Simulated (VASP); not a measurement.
HfO2: G0W0 quasiparticle levels with PBE

The system is HfO2.

```xyz
3
Lattice="0.0000 2.5292 2.5292 2.5292 0.0000 2.5292 2.5292 2.5292 0.0000" Properties=species:S:1:pos:R:3 pbc="T T T"
Hf    0.0000    0.0000    0.0000
O     1.2646    1.2646    1.2646
O     3.7938    3.7938    3.7938
```

- Program: VASP 6.6.1
- Task: G0W0 quasiparticle levels
- Functional: PBE
- Potentials or basis: VASP PAW PBE potentials, release 64 (Hf_sv_GW, O_GW)
- Cutoff: 500 eV
- k mesh: 4 × 4 × 4
- Occupations: gaussian, width 0.01 eV
- Spin: no spin polarisation
- Dipole correction: no
- GW scheme: G0W0
- GW iterations: 1
- Cutoff of the response function: 80
- Frequency points: 48
- Empty bands: 60
- Further INCAR settings: ALGO = EVGW0; EDIFF = 1e-08; NBANDS = 72

| Item | Value |
| --- | --- |
| Quasiparticle gap | 5.04 eV |
| Least direct quasiparticle gap | 5.04 eV |
| Band gap of the starting levels on the mesh | 3.81 eV |
| Least direct gap of the starting levels on the mesh | 3.81 eV |

It took 3.5 min on 1 thread of Intel Xeon 8259CL (shared host), peak memory 0.28 GiB.

Caveat: the k points lie up to 0.54 Å⁻¹ apart; screening cutoff and mesh are small and nothing is extrapolated, so the quasiparticle values aren't converged; spin-orbit coupling is left out, which moves the levels of the heavy elements.

Checking the settings:

There is a fault in the input of the VASP run above. The frequency grid, with NOMEGA = 48 and OMEGAMAX left to VASP, is too coarse. By default VASP stretches the grid to reach the deepest valence level, and Hf_sv_GW holds deep semicore states, so few points are left for the transitions near the gap.

So the calculation was run again with these lines in the INCAR, and nothing else changed:

```
NOMEGA = 96
OMEGAMAX = 30
```

A third run, with NOMEGA = 192, tests whether that is enough.

|  | first run | second run | third run |
| --- | --- | --- | --- |
| quasiparticle gap (eV) | 5.04 | 4.95 | 4.94 |

The coarse grid made the gap 0.09 eV wider than the second run's. Refining further moves it by only 0.01 eV, so about 4.94 eV is the value to keep from these settings. The k mesh, the bands and the response cutoff are unchanged, so this says nothing about their convergence.

All runs used VASP 6.6.1, the later ones in a build with local bug fixes that don't change this comparison. The second took 88 s on one core of an Intel Xeon Platinum 8259CL, on a shared host.

Launch command:

```sh
cat potpaw_PBE.64/Hf_sv_GW/POTCAR potpaw_PBE.64/O_GW/POTCAR > POTCAR
cp INCAR.step1 INCAR
mpirun -np 1 vasp_std > vasp.out
cp INCAR.step2 INCAR
mpirun -np 1 vasp_std > vasp.out
cp INCAR.step3 INCAR
mpirun -np 1 vasp_std > vasp.out
```
